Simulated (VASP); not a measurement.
# Si3Sb (Pm-3m) in VASP: further runs, part 2 of 2

VASP 6.6.1. Earlier steps stand in the parts before.

### Step 3. Relaxation of cell and atoms, r2SCAN

This run uses another cell than the first one, of 17.72 Å³/atom.

Contents of POSCAR:

```
Si3Sb
1.0
    4.1387528297      0.0000000000      0.0000000000
    0.0000000000      4.1387528297      0.0000000000
    0.0000000000      0.0000000000      4.1387528297
Si Sb
3 1
Direct
    0.0000000000      0.5000000000      0.5000000000
    0.5000000000      0.0000000000      0.5000000000
    0.5000000000      0.5000000000      0.0000000000
    0.0000000000      0.0000000000      0.0000000000
```

Contents of INCAR.step1:

```
PREC     = Accurate       # precision mode
ENCUT    = 600            # plane-wave cutoff, eV
ISMEAR   = 0              # smearing method
SIGMA    = 0.1            # smearing width, eV
LREAL    = False          # projectors in reciprocal space
LASPH    = True           # aspherical terms in the spheres
NELM     = 80             # most SCF steps
GGA      = PE             # functional
ALGO     = Normal         # electronic algorithm
EDIFF    = 1E-4           # SCF threshold, eV
LWAVE    = True           # write WAVECAR
LCHARG   = False          # write CHGCAR
```

Contents of INCAR.step2:

```
PREC     = Accurate       # precision mode
ENCUT    = 600            # plane-wave cutoff, eV
EDIFF    = 1E-6           # SCF threshold, eV
ISMEAR   = 0              # smearing method
SIGMA    = 0.1            # smearing width, eV
LREAL    = False          # projectors in reciprocal space
LASPH    = True           # aspherical terms in the spheres
NELM     = 80             # most SCF steps
ALGO     = Normal         # electronic algorithm
ISIF     = 3              # what is computed and relaxed
LWAVE    = False          # write WAVECAR
LCHARG   = False          # write CHGCAR
METAGGA  = R2SCAN         # meta-GGA
LMIXTAU  = True         
IBRION   = 2              # ionic algorithm
NSW      = 90             # ionic steps
EDIFFG   = -0.04          # ionic threshold
ISTART   = 1
```

Contents of KPOINTS:

```
regular mesh
0
Gamma
  4 4 4
```

Potentials or basis: VASP PAW PBE potentials, release 64 (Si, Sb).

On the command line:

```sh
cat potpaw_PBE.64/Si/POTCAR potpaw_PBE.64/Sb/POTCAR > POTCAR
cp INCAR.step1 INCAR
mpirun -np 1 vasp_std > vasp.out
cp INCAR.step2 INCAR
mpirun -np 1 vasp_std > vasp.out
```

OUTCAR:

```text
PREC = Accurate
   ENCUT = 600
   EDIFF = 1E-6
   ISMEAR = 0
   LREAL = False
   LASPH = True
   NELM = 80
   ISIF = 3
   METAGGA = R2SCAN
   IBRION = 2
   NSW = 90
   EDIFFG = -0.04
   ISTART = 1

 ion  position               nearest neighbor table
   1  0.000  0.500  0.500-   2 2.93   3 2.93   4 2.93   3 2.93   4 2.93   2 2.93   4 2.93   4 2.93
                             2 2.93   3 2.93   3 2.93   2 2.93
   2  0.500  0.000  0.500-   1 2.93   3 2.93   4 2.93   3 2.93   4 2.93   1 2.93   3 2.93   3 2.93
                             1 2.93   4 2.93   4 2.93   1 2.93
   3  0.500  0.500  0.000-   1 2.93   2 2.93   4 2.93   1 2.93   2 2.93   2 2.93   4 2.93   2 2.93
                             1 2.93   4 2.93   1 2.93   4 2.93
   4  0.000  0.000  0.000-   1 2.93   2 2.93   3 2.93   1 2.93   2 2.93   1 2.93   3 2.93   1 2.93
                             2 2.93   3 2.93   2 2.93   3 2.93

  LATTYP: Found a simple cubic cell.
 ALAT       =     4.1387528297

  Lattice vectors:
[... 179 lines left out ...]
  in kB       43.5144050     43.5144050     43.5144050      0.0000000      0.0000000     -0.0000000
  external PRESSURE =      43.5144050 kB  Pullay stress =       0.0000000 kB
[... 63 lines left out ...]
--------------------------------------- Ionic step        3  -------------------------------------------

 number of electron      17.0000001 magnetization

 Free energy of the ion-electron system (eV)
  ---------------------------------------------------
  ext. energy  EPLUGINS =         0.00000000
  ---------------------------------------------------
  free energy    TOTEN  =       -48.31043940 eV

  energy without entropy =      -48.29285294  energy(sigma->0) =      -48.30164617

 E-fermi :   9.0361     XC(G=0): -11.3090

 val. band max:        8.9188372328   @ k =   0.2500   0.2500   0.0000
 cond. band min:       9.0628319092   @ k =   0.2500   0.2500   0.0000
 fundamental gap:      0.1439946764
 Fermi energy:         9.0360979995

 k-point     1 :       0.0000    0.0000    0.0000
  band No.  band energies     occupation
      1      -5.3783      2.00000
      2       2.8525      2.00000
      3       3.5319      2.00000
      4       3.5319      2.00000
      5       3.5319      2.00000
      6       3.8582      2.00000
      7       3.8582      2.00000
      8      10.9268      0.00000
      9      10.9268      0.00000
     10      10.9268      0.00000
     11      11.2213      0.00000
     12      11.2213      0.00000
[... 164 lines left out ...]
  FREE ENERGIE OF THE ION-ELECTRON SYSTEM (eV)
  ---------------------------------------------------
  free  energy   TOTEN  =       -48.3104394041 eV

  energy  without entropy=      -48.2928529417  energy(sigma->0) =      -48.30164617

 reached required accuracy - stopping structural energy minimisation
```

Run time: 2.9 min. Hardware: 1 thread of Intel Xeon 8259CL, shared host; peak memory 0.23 GiB.

Results:

- Free energy: -48.3104 eV
- Relaxed volume: 18.64 Å³/atom
- Relaxed cell: a = 4.209 Å, b = 4.209 Å, c = 4.209 Å, α = 90.00°, β = 90.00°, γ = 90.00°
- Space group after relaxing (to 0.1 Å): Pm-3m (No. 221)
- Energy gained by relaxing: 12.0 meV/atom
- Ionic steps: 3
- Pressure after relaxing: 0.0 GPa

The path:
| step | energy change (eV) | largest force (eV/Å) | pressure (GPa) | volume (Å³) |
| --- | --- | --- | --- | --- |
| 1 | 0.0000 | 0.0000 | 4.35 | 70.89 |
| 2 | -0.0421 | 0.0000 | -1.35 | 75.95 |
| 3 | -0.0480 | 0.0000 | 0.01 | 74.58 |

Final structure:
```
Si Sb
1.0
     4.20921    0.00000    0.00000
     0.00000    4.20921    0.00000
     0.00000    0.00000    4.20921
Si Sb
3 1
Direct
  0.00000 0.50000 0.50000
  0.50000 0.00000 0.50000
  0.50000 0.50000 0.00000
  0.00000 0.00000 0.00000
```

Caveat: the k points lie up to 0.37 Å⁻¹ apart in the final cell; the highest band isn't always empty, so the run may have too few bands; the PAW data sets were made with another functional, which shifts forces and pressure a little; spin-orbit coupling is left out, which moves the levels of the heavy elements.

Checking the settings:

The output of one of the VASP runs behind these results (Si3Sb, r2SCAN, 4×4×4 mesh) holds a warning:

```
Your highest band is occupied at some k-points! Unless you are
performing a calculation for an insulator or semiconductor, without
unoccupied bands, you have included TOO FEW BANDS!! Please increase
the parameter NBANDS in file INCAR to ensure that the highest band
is unoccupied at all k-points. It is always recommended to include
a few unoccupied bands to accelerate the convergence of
molecular-dynamics runs (even for insulators or semiconductors),
since the presence of unoccupied bands improves wavefunction
prediction and helps to suppress 'band-crossings'.
```

With 12 bands the highest one wasn't always empty. A run without an empty band can't tell whether further states should be occupied, and if they should, its results are off.

So the calculation was run again with this line in the INCAR, all else as before:

```
NBANDS = 18
```

The warning no longer appears.

|  | first run | second run |
| --- | --- | --- |
| energy per atom, σ → 0 (eV) | -12.0754 | -12.0754 |
| relaxed volume per atom (Å³) | 18.64 | 18.64 |
| relaxed length of the first cell vector (Å) | 4.209 | 4.209 |

Here the values hardly move, which could only be known by checking.

Both runs used VASP 6.6.1, the later one in a build with local bug fixes. The second took 95 s on one core of an Intel Xeon Platinum 8259CL, on a shared host.
